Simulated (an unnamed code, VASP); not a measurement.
# PtS2 in two plane-wave programs, part 3 of 3

One calculation is typed for both programs; each brings its own data sets. How far apart do they land? The cell is taken from a series of runs on this material, whose earlier steps may have relaxed, scaled, displaced or heated it; both programs get it as it stands.

VASP 6.6.1 and the unnamed code.

So far: VASP: zone-centre phonons, PBEsol, pair 1; the unnamed code: zone-centre phonons, PBEsol, pair 1; Side by side; the unnamed code: zone-centre phonons, PBEsol, pair 2; VASP: zone-centre phonons, PBEsol, pair 2; the unnamed code: zone-centre phonons, PBEsol, pair 3.

**9. VASP: zone-centre phonons, PBEsol, pair 3**

Level of this step: PBEsol; plane waves and PAW (Pt, S) (VASP).

The same cell, functional and mesh now go to VASP, with its own data sets.

Input file INCAR:

```
SYSTEM = PtS2
PREC = Accurate
ENCUT = 500
EDIFF = 1E-08
NELM = 120
ISMEAR = 0
SIGMA = 0.01
LREAL = .FALSE.
ALGO = Normal
GGA = PS
NBANDS = 17
LASPH = .TRUE.
LORBIT = 11
LWAVE = .FALSE.
LCHARG = .FALSE.
ISIF = 2
LDIPOL = .TRUE.
IDIPOL = 3
DIPOL = 0.5 0.5 0.339
LVHAR = .TRUE.
IBRION = 8
GGA_COMPAT = .FALSE.
EFERMI = MIDGAP
NELMDL = -8
KPAR = 2
```

Input file POSCAR:

```
PtS2
1.0
    3.6772826327      0.0000000000      0.0000000000
   -1.8386413163      3.0621347853      0.0000000000
    0.0000000000      0.0000000000     29.5040000000
Pt S
1 2
Direct
    0.0000000000      0.0000000000      0.3389370933
    0.3371003396      0.6742006791      0.3788202921
    0.6628996604      0.3257993209      0.2990538945
```

Input file KPOINTS:

```
Automatic mesh
0
Gamma
9 9 1
0 0 0
```

The projector-augmented-wave data sets are Pt and S (PBE family, release 64).

On the command line:

```
$ mpirun -np 2 vasp_std
```

Numbers of over 12 decimals in the logs are rounded to 6 here.

What it wrote:

```text
[... set-up lines as in an earlier step ...]
 entering main loop
       N       E                     dE             d eps       ncg     rms          rms(c)
DAV:   1     0.174148564950E+03    0.17415E+03   -0.68519E+03   850   0.885E+02
DAV:   2     0.293254820642E+01   -0.17122E+03   -0.16235E+03  1388   0.164E+02
DAV:   3    -0.179012052268E+02   -0.20834E+02   -0.20612E+02  1113   0.728E+01
DAV:   4    -0.182773344711E+02   -0.37613E+00   -0.37525E+00  1195   0.117E+01
[...]
DAV:  33    -0.168891865699E+02   -0.14573E-07   -0.64540E-10   919   0.139E-04    0.815E-05
DAV:  34    -0.168891865803E+02   -0.10334E-07    0.11095E-10   964   0.499E-05    0.350E-05
DAV:  35    -0.168891865863E+02   -0.60390E-08    0.20005E-10   940   0.209E-05
   1 F= -.16889187E+02 E0= -.16889187E+02  d E =0.000000E+00
 Linear response reoptimize wavefunctions to high precision
DAV:   1    -0.168891865907E+02   -0.43879E-08    0.20266E-10   899   0.151E-05
DAV:   2    -0.168891865908E+02   -0.72760E-10    0.21880E-10   878   0.362E-06
 Linear response DOF=           6
 Linear response progress:
[...]
RMM:  11    -0.972556703263E-01   -0.13950E-06   -0.21540E-08  1600   0.549E-05    0.790E-06
RMM:  12    -0.972557280526E-01   -0.57726E-07    0.29842E-08  1554   0.466E-05    0.329E-06
RMM:  13    -0.972557224378E-01    0.56148E-08    0.61948E-08  1618   0.332E-05    0.260E-06
 first order change of Fermi-energy   0.23850E+00
 force on displaced ion       2 direction 2 :  -0.000  -9.615  -0.180
 Linear response progress:
  Degree of freedom:   6/  6
       N       E                     dE             d eps       ncg     rms          rms(c)
RMM:   1    -0.147653644814E+00   -0.14765E+00   -0.30152E-02  2195   0.202E+00
RMM:   2    -0.135509785668E+00    0.12144E-01   -0.56428E-03  1500   0.476E-01    0.300E-01
RMM:   3    -0.133450474886E+00    0.20593E-02   -0.13927E-02  1570   0.435E-01    0.239E-01
RMM:   4    -0.131901242765E+00    0.15492E-02   -0.14225E-03  1485   0.184E-01    0.113E-01
[...]
RMM:  25    -0.132372965321E+00   -0.29483E-07    0.18837E-07  1555   0.325E-05    0.297E-07
RMM:  26    -0.132372983746E+00   -0.18424E-07    0.18397E-07  1546   0.324E-05    0.105E-07
RMM:  27    -0.132372984719E+00   -0.97340E-09    0.18428E-07  1510   0.322E-05    0.679E-08
 first order change of Fermi-energy  -0.56824E+00
 force on displaced ion       2 direction 3 :  -0.000  -0.196 -11.010
 Linear response finished
```

OUTCAR, selected parts (step 9):

```text
  Total       -2.5688219     -0.7459181     -0.0730481     -0.0000000     -0.0012144     -0.0000000
  in kB      -12.3883184     -3.5972409     -0.3522796     -0.0000000     -0.0058565     -0.0000000
  external PRESSURE =      -5.4459463 kB  Pullay stress =       0.0000000 kB

 POSITION                                       TOTAL-FORCE (eV/Angst)
 -----------------------------------------------------------------------------------
      0.00000      0.00000     10.00000         0.000000      0.000000      0.000000
      0.00000      2.06449     11.17671        -0.000000     -0.000492     -0.018893
      1.83864      0.99764      8.82329         0.000000      0.000492      0.018893
 -----------------------------------------------------------------------------------
    total drift:                               -0.000000      0.000001      0.000004

[... 1 part as in an earlier step ...]

[... 1 further part left out ...]
```

**10. Differences**

What differs besides the data sets and the points named for the pairs above, as far as they apply: the data sets hold 30 valence electrons in the unnamed code (on its PAW soft_1 files) and 22 in VASP. Total energies have different zeros and are not compared.

Compared:

| quantity | unnamed code | VASP | difference |
| --- | --- | --- | --- |
| optical mode 1 (cm⁻¹) | 288.8 | 288.0 | +0.27 % |
| optical mode 2 (cm⁻¹) | 295.9 | 296.0 | -0.02 % |
| optical mode 3 (cm⁻¹) | 300.6 | 300.0 | +0.20 % |
| optical mode 4 (cm⁻¹) | 310.4 | 310.6 | -0.04 % |
| optical mode 5 (cm⁻¹) | 324.3 | 326.3 | -0.60 % |
| optical mode 6 (cm⁻¹) | 325.8 | 326.6 | -0.26 % |

Modes are paired by rising frequency, not by their patterns, so a pair may set unlike modes beside each other; they are those without the splitting of longitudinal modes. Where the cell holds vacuum, a pressure given here is an average over it and none of the material.

**11. What came out**

```
r.m.s. difference of the optical zone-centre modes, each program's sorted by frequency (zone-centre phonons, PBEsol, pair 1) : 0.92 cm⁻¹
difference in optical mode 5 (zone-centre phonons, PBEsol, pair 1)                                                           : -0.6 %
r.m.s. difference of the optical zone-centre modes, each program's sorted by frequency (zone-centre phonons, PBEsol, pair 2) : 0.95 cm⁻¹
difference in optical mode 5 (zone-centre phonons, PBEsol, pair 2)                                                           : -0.6 %
r.m.s. difference of the optical zone-centre modes, each program's sorted by frequency (zone-centre phonons, PBEsol, pair 3) : 0.96 cm⁻¹
difference in optical mode 5 (zone-centre phonons, PBEsol, pair 3)                                                           : -0.6 %
```

**Reading.** The r.m.s. difference of the optical zone-centre modes, each program's sorted by frequency is 0.92 cm⁻¹ (zone-centre phonons, PBEsol, pair 1). The data sets hold unlike numbers of valence electrons (30 in the unnamed code and 22 in VASP), so part of the differences may come from the potentials. Among the rows given in per cent, the largest difference of the zone-centre phonons, PBEsol, pair 1 pair is in optical mode 5, -0.6 %. Among the rows given in per cent, the largest difference of the zone-centre phonons, PBEsol, pair 2 pair is in optical mode 5, -0.6 %. Among the rows given in per cent, the largest difference of the zone-centre phonons, PBEsol, pair 3 pair is in optical mode 5, -0.6 %. 1 further pair of this series is not shown here. Such differences can come from data sets, numerical settings and the points named under the comparisons, not from the functional's error against experiment.

**Rerun: the dipole correction in a response run**

Steps 2 and 6, named below, aren't in this part.

The input of VASP's phonon run in step 2 combines linear response (IBRION = 8) with the dipole correction (LDIPOL). VASP doesn't warn of that, but in this version the combination can spoil the modes that move atoms along the normal.

The rerun leaves the dipole correction out. Changes to INCAR:

```diff
-LDIPOL = .TRUE.
-IDIPOL = 3
-DIPOL = 0.5 0.5 0.339
-LVHAR = .TRUE.
-KPAR = 2
+KPAR = 4
```

KPAR shares the k points among the ranks. The runs of the test:

| run | LDIPOL |
| --- | --- |
| first run | on |
| rerun | off |
| finite displacements | on |

The modes in cm⁻¹, with imaginary ones negative and each column sorted, so that a row need not be the same vibration throughout:

| no. | first run | rerun | finite displacements |
| --- | --- | --- | --- |
| 1 | -1.8 | -0.1 | -0.1 |
| 2 | 0.0 | 0.0 | -0.1 |
| 3 | 0.0 | 0.0 | 0.0 |
| 4 | 291.6 | 291.6 | 291.6 |
| 5 | 299.7 | 299.7 | 299.7 |
| 6 | 302.7 | 302.7 | 302.7 |
| 7 | 313.5 | 313.5 | 313.5 |
| 8 | 326.9 | 325.6 | 325.7 |
| 9 | 328.6 | 328.3 | 328.2 |

Finite displacements (IBRION = 6) are an independent check, and do work with the dipole correction. Row by row, the rerun and that check differ by at most 0.1 cm⁻¹. The first run was on 2 MPI ranks of Intel Xeon 6975P-C (Granite Rapids), shared host. The new runs used another build of VASP 6.6.1, on 4 MPI ranks of AMD EPYC (Zen 3) in a virtual machine, shared host.

Other runs of this study shared this setting, and were rerun too (modes are numbered from the lowest):

| run | quantity | first | rerun |
| --- | --- | --- | --- |
| PBEsol phonon run, first cell vector 3.536 Å (step 6) | mode 1 (cm⁻¹) | -1.8 | -0.1 |
|  | mode 8 (cm⁻¹) | 326.6 | 325.3 |
| PBEsol phonon run, first cell vector 3.677 Å (step 9) | mode 1 (cm⁻¹) | -1.7 | -0.1 |
|  | mode 8 (cm⁻¹) | 326.3 | 325.2 |

Row by row, the first run and the rerun differ by at most 1.8 cm⁻¹. The other numbers above are still those of the first settings.

[Lines on the potential files, build, host, timing and source positions are cut from VASP's logs without a mark.]

[Logs are printed without paths, hosts, clocks, repeated set-up lines and the standing remarks that a program may print on its own settings, such as how far it seeks lower states.]

[Hosts, paths, dates, database ids (printed as entryN), source tags and the programs' standing remarks are cut or masked in the printed files.]

[VASP runs that did not converge can be left out without a line of their own.]
